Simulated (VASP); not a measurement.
# Hf3SnS4 (P1) in VASP: relaxation of cell and atoms with PBE

Aim: the relaxation of cell and atoms of Hf3SnS4 with PBE.

Program: VASP 6.6.1. These are calculated values, not measurements. Logs are shortened: lines on timing, memory, paths and dates and some standing lists are left out, and cuts for length are marked.

## 1. Starting point

The typed cell holds 8 atoms: a = 3.662 Å, b = 3.648 Å, c = 17.593 Å, α = 89.60°, β = 89.49°, γ = 120.91°.

The cell was built by a generator and needn't be a form met in nature.

## 2. Relaxation of cell and atoms, PBE

File INCAR:

```
SYSTEM = Hf3SnS4
  PREC = Normal
  ENCUT = 520
  EDIFF = 1E-5
  ISMEAR = 0
  SIGMA = 0.15
  LREAL = Auto
  LASPH = .TRUE.
  NELM = 80
  ALGO = Fast
  ISIF = 3
  LWAVE = .FALSE.
  LCHARG = .FALSE.
  GGA = PE
  IBRION = 2
  NSW = 110
  EDIFFG = -0.03
  ISYM = 0
  KPAR = 4
```

File KPOINTS:

```
regular mesh
0
G
  7 7 2
  0 0 0
```

File POSCAR:

```
Hf3SnS4
1.0
    3.6618753300     -0.0247249500      0.0160997000
   -1.8523506100      3.1421934700      0.0128059200
    0.0791155900      0.1183422700     17.5922701700
Hf Sn S
3 1 4
Direct
    0.0098825500      0.0405499000      0.0141941500
    0.5768388100      0.3260178800      0.6215161000
    0.3487806000      0.6822528900      0.3700230900
    0.0007734100      0.9943977500      0.5018288800
    0.6221305500      0.3509174100      0.9224957400
    0.3677410500      0.7057124300      0.0858504700
    0.4169340000      0.7055075500      0.6994040000
    0.6786834200      0.4136338200      0.2811912200
```

Potentials or basis: VASP PAW PBE potentials, release 64 (Hf_pv, Sn_d, S).

Launch:

```sh
cat potpaw_PBE.64/Hf_pv/POTCAR potpaw_PBE.64/Sn_d/POTCAR potpaw_PBE.64/S/POTCAR > POTCAR
mpirun -np 4 vasp_std > vasp.out
```

OUTCAR:

```text
SYSTEM = Hf3SnS4
   PREC = Normal
   ENCUT = 520
   EDIFF = 1E-5
   ISMEAR = 0
   LREAL = Auto
   LASPH = .TRUE.
   NELM = 80
   ISIF = 3
   GGA = PE
   IBRION = 2
   NSW = 110
   EDIFFG = -0.03
   ISYM = 0

 ion  position               nearest neighbor table
   1  0.010  0.041  0.014-   6 2.36   6 2.45   5 2.49   6 2.54   5 2.72   5 2.75
   2  0.577  0.326  0.622-   7 2.23   7 2.43   4 2.80   4 2.96   7 3.00   4 3.20
   3  0.349  0.682  0.370-   8 2.46   8 2.65   8 2.76   4 3.12   4 3.13   4 3.14
   4  0.001  0.994  0.502-   2 2.80   2 2.96   3 3.12   3 3.13   3 3.14   2 3.20
   5  0.622  0.351  0.922-   1 2.49   1 2.72   1 2.75
   6  0.368  0.706  0.086-   1 2.36   1 2.45   1 2.54
   7  0.417  0.706  0.699-   2 2.23   2 2.43   2 3.00
   8  0.679  0.414  0.281-   3 2.46   3 2.65   3 2.76

IMPORTANT INFORMATION: All symmetrisations will be switched off!
NOSYMM: (Re-)initialisation of all symmetry stuff for point group C_1.

----------------------------------------------------------------------------------------

                                     Primitive cell

  volume of cell :     201.6035

  direct lattice vectors                    reciprocal lattice vectors
     3.661875330 -0.024724950  0.016099700     0.274185743  0.161644357 -0.002320435
    -1.852350610  3.142193470  0.012805920     0.002166993  0.319535284 -0.002159242
     0.079115590  0.118342270 17.592270170    -0.000252501 -0.000380529  0.056846842

  length of vectors
     3.661994191  3.647567213 17.592846100     0.318295624  0.319549927  0.056848677

  position of ions in fractional coordinates (direct lattice)
     0.009882550  0.040549900  0.014194150
     0.576838810  0.326017880  0.621516100
     0.348780600  0.682252890  0.370023090
     0.000773410  0.994397750  0.501828880
     0.622130550  0.350917410  0.922495740
     0.367741050  0.705712430  0.085850470
     0.416934000  0.705507550  0.699404000
     0.678683420  0.413633820  0.281191220

  ion indices of the primitive-cell ions
   primitive index   ion index
                 1           1
                 2           2
                 3           3
                 4           4
                 5           5
                 6           6
                 7           7
                 8           8

----------------------------------------------------------------------------------------

 KPOINTS: regular mesh

Automatic generation of k-mesh.
 Grid dimensions read from file:
 generate k-points for:    7    7    2

 Generating k-lattice:

  Cartesian coordinates                     Fractional coordinates (reciprocal lattice)
[... 81 lines left out ...]
  volume/ion in A,a.u.               =      25.20       170.06
  Fermi-wavevector in a.u.,A,eV,Ry     =   1.139581  2.153495 17.669130  1.298644
  Thomas-Fermi vector in A             =   2.276284
   LORBIT       =      0    0 simple, 1 ext, 2 COOP (PROOUT), +10 PAW based schemes
   GGA     = PE    functional components
   LHFCALC =     F    Hartree Fock is set to
   AEXX    =    0.0000 exact exchange contribution
   IVDW    =     0    specifies the selected vdW correction
   LEPSILON=     F    determine dielectric tensor
   LRPA    =     F    only Hartree local field effects (RPA)
 conjugate gradient relaxation of ions
 non-spin polarized calculation
 RMM-DIIS sequential band-by-band and
 Gauss-broadening in eV      SIGMA  =   0.15
  energy-cutoff  :      520.00
  volume of cell :      201.60
 maximum number of plane-waves:      5454
   NGX = 13   NGY = 13   NGZ = 65

--------------------------------------- Ionic step        1  -------------------------------------------

 number of electron      67.9999991 magnetization

 Free energy of the ion-electron system (eV)
  ---------------------------------------------------
  ext. energy  EPLUGINS =         0.00000000
  ---------------------------------------------------
  free energy    TOTEN  =       -58.31712166 eV

  energy without entropy =      -58.27869946  energy(sigma->0) =      -58.29791056

------------------------ aborting loop because EDIFF is reached ----------------------------------------

  FORCE on cell =-STRESS in cart. coord.  units (eV):
  Direction    XX          YY          ZZ          XY          YZ          ZX
  --------------------------------------------------------------------------------------
  -------------------------------------------------------------------------------------
  Total        0.8159088      1.4830345      0.4599145     -0.9393213      0.7898989     -7.0823430
  in kB        6.4841663     11.7859285      3.6550191     -7.4649470      6.2774616    -56.2845901
  external PRESSURE =       7.3083713 kB  Pullay stress =       0.0000000 kB
[... 107 lines left out ...]
  FREE ENERGIE OF THE ION-ELECTRON SYSTEM (eV)
  ---------------------------------------------------
  free  energy   TOTEN  =       -59.2449396302 eV

  energy  without entropy=      -59.2098624713  energy(sigma->0) =      -59.22740105

 E-fermi :   4.4036     XC(G=0):  -9.4210

 val. band max:        4.3513376131   @ k =   0.0000   0.2857   0.5000
 cond. band min:       4.4185196199   @ k =   0.4286   0.0000   0.5000
 fundamental gap:      0.0671820069
 Fermi energy:         4.4036348297

 k-point     1 :       0.0000    0.0000    0.0000
  band No.  band energies     occupation
      1     -27.3808      2.00000
      2     -27.3053      2.00000
      3     -27.2817      2.00000
      4     -27.2742      2.00000
      5     -27.2215      2.00000
      6     -27.2101      2.00000
[... 1021 lines left out ...]
     39       6.2430      0.00000
     40       6.5279      0.00000

 [... further k-points ...]

[... ionic steps 4 to 30 ...]

--------------------------------------- Ionic step       31  -------------------------------------------

 number of electron      68.0000020 magnetization

------------------------ aborting loop because EDIFF is reached ----------------------------------------
[... 79 lines left out ...]
--------------------------------------- Ionic step       33  -------------------------------------------

 number of electron      68.0000021 magnetization

 Free energy of the ion-electron system (eV)
  ---------------------------------------------------
  ext. energy  EPLUGINS =         0.00000000
  ---------------------------------------------------
  free energy    TOTEN  =       -59.74691281 eV

  energy without entropy =      -59.69131700  energy(sigma->0) =      -59.71911491

 E-fermi :   4.4150     XC(G=0):  -9.4201

 val. band max:        4.3396712210   @ k =   0.4286   0.0000   0.5000
 cond. band min:       4.4210233009   @ k =  -0.2857   0.2857   0.0000
 fundamental gap:      0.0813520799
 Fermi energy:         4.4150302914

 k-point     1 :       0.0000    0.0000    0.0000
  band No.  band energies     occupation
      1     -27.3311      2.00000
      2     -27.2637      2.00000
      3     -27.2566      2.00000
      4     -27.2241      2.00000
      5     -27.2238      2.00000
      6     -27.1575      2.00000
[... 1058 lines left out ...]
  FREE ENERGIE OF THE ION-ELECTRON SYSTEM (eV)
  ---------------------------------------------------
  free  energy   TOTEN  =       -59.7469128117 eV

  energy  without entropy=      -59.6913170037  energy(sigma->0) =      -59.71911491

 reached required accuracy - stopping structural energy minimisation
```

Wall time 12 min (4 MPI ranks of Intel Xeon Platinum 8488C (Sapphire Rapids), shared host); peak memory 0.38 GiB.

What came out:

```
Free energy                            : -59.7469 eV
Relaxed volume                         : 24.73 Å³/atom
Relaxed cell                           : a = 3.614 Å, b = 3.615 Å, c = 17.496 Å, α = 88.82°, β = 91.05°, γ = 120.05°
Space group after relaxing (to 0.05 Å) : Cm (No. 8)
Energy gained by relaxing              : 178.7 meV/atom
Ionic steps                            : 33
Pressure after relaxing                : 0.1 GPa
Largest force after relaxing           : 0.026 eV/Å
Band gap on the k mesh                 : none (metal or under the smearing width)
```

Forces on the atoms (eV/Å):
```
Hf  -0.011 -0.006 -0.006
Hf   0.014 -0.006 -0.004
Hf  -0.013  0.012  0.000
Sn  -0.002 -0.021  0.015
S   -0.006  0.005 -0.020
S    0.012  0.007  0.004
S   -0.006  0.008 -0.004
S    0.011  0.001  0.015
```

Stress tensor (GPa, compression positive):
```
 0.06 -0.02  0.01
-0.02  0.00  0.04
 0.01  0.04  0.10
```

Step by step:
```tsv
step	energy change (eV)	largest force (eV/Å)	pressure (GPa)	volume (Å³)
1	0.0000	2.9880	0.73	201.60
2	-0.8952	1.9057	-2.80	204.59
3	-0.9278	1.7123	-2.59	204.09
4	-1.1858	1.0109	2.62	193.35
5	-1.1945	1.0858	1.75	194.89
6	-1.3544	0.4558	0.02	197.75
7	-1.3580	0.5403	-0.24	198.29
8	-1.4009	0.3416	-0.19	197.87
9	-1.4035	0.2790	-0.15	197.74
10	-1.4153	0.1541	0.19	196.99
11	-1.4166	0.1388	0.26	196.72
12	-1.4166	0.1493	0.31	196.62
13	-1.4203	0.1294	-0.34	197.77
14	-1.4203	0.1134	-0.29	197.66
15	-1.4238	0.1001	-0.06	197.26
16	-1.4242	0.1010	-0.01	197.08
17	-1.4258	0.0468	0.17	196.92
18	-1.4264	0.0599	0.27	196.76
19	-1.4273	0.0499	0.05	197.24
20	-1.4275	0.0614	0.00	197.48
21	-1.4270	0.1088	-0.27	197.96
22	-1.4274	0.0669	-0.12	197.57
23	-1.4275	0.0654	-0.08	197.52
24	-1.4279	0.0593	-0.02	197.60
25	-1.4282	0.0913	-0.08	197.83
26	-1.4283	0.0784	-0.10	197.77
27	-1.4288	0.0738	0.05	197.59
28	-1.4289	0.0625	0.18	197.42
29	-1.4293	0.0507	0.21	197.57
30	-1.4293	0.0649	0.00	198.01
31	-1.4296	0.0446	0.04	197.83
32	-1.4295	0.0493	0.07	197.69
33	-1.4298	0.0263	0.05	197.85
```

Final structure:
```xyz
8
Lattice="3.6142 -0.0012 -0.0339 -1.8090 3.1300 0.0382 -0.1562 0.1114 17.4951" Properties=species:S:1:pos:R:3 pbc="T T T"
Hf   -0.0614    0.1118    0.1190
Hf    1.7133    1.1561   10.8770
Hf   -0.1160    2.2249    6.4577
Sn   -0.1003    0.1288    8.6645
S     1.5739    1.2742   16.1461
S    -0.0543    2.1861    1.5927
S    -0.0778    2.1871   12.2732
S     1.6748    1.1923    5.0622
```

Levels at points of the mesh, in eV from the Fermi level:
```tsv
k point	band 30	band 31	band 32	band 33	band 34	band 35	band 36	band 37	band 38	band 39
(0.00, 0.00, 0.00)	-1.88	-1.13	-1.12	0.96	0.97	0.98	0.98	1.04	1.05	1.07
(0.00, 0.00, 0.50)	-2.06	-1.13	-1.12	0.96	0.96	0.98	0.98	1.04	1.07	1.18
```

The «fundamental gap» in VASP's log is the distance between the sampled levels on either side of the Fermi energy, which even a metal has on a finite mesh.

Checking the settings:

There is a warning in the output of the VASP run above:

```
You have a (more or less) 'small supercell' and for smaller cells
it is recommended to use the reciprocal-space projection scheme!
The real-space optimization is not efficient for small cells and it
is also less accurate ...
Therefore, set LREAL=.FALSE. in the INCAR file.
```

LREAL = Auto evaluates the projectors on a real-space grid. That approximation is meant to save time in large cells, and LREAL = .FALSE. avoids its error.

So the calculation was run again with this line in the INCAR, all else as before:

```
LREAL = .FALSE.
```

The warning no longer appears.

|  | first run | second run |
| --- | --- | --- |
| energy per atom, σ → 0 (eV) | -7.4649 | -7.4642 |
| relaxed volume per atom (Å³) | 24.73 | 24.75 |
| relaxed length of the first cell vector (Å) | 3.614 | 3.614 |
| relaxed length of the second cell vector (Å) | 3.615 | 3.614 |
| relaxed length of the third cell vector (Å) | 17.496 | 17.512 |

Here the values hardly move, which could only be known by checking.

Both runs used VASP 6.6.1, the later one in a build with local bug fixes. The second took 29 min on one core of an Intel Xeon 6975P-C, on a shared host.
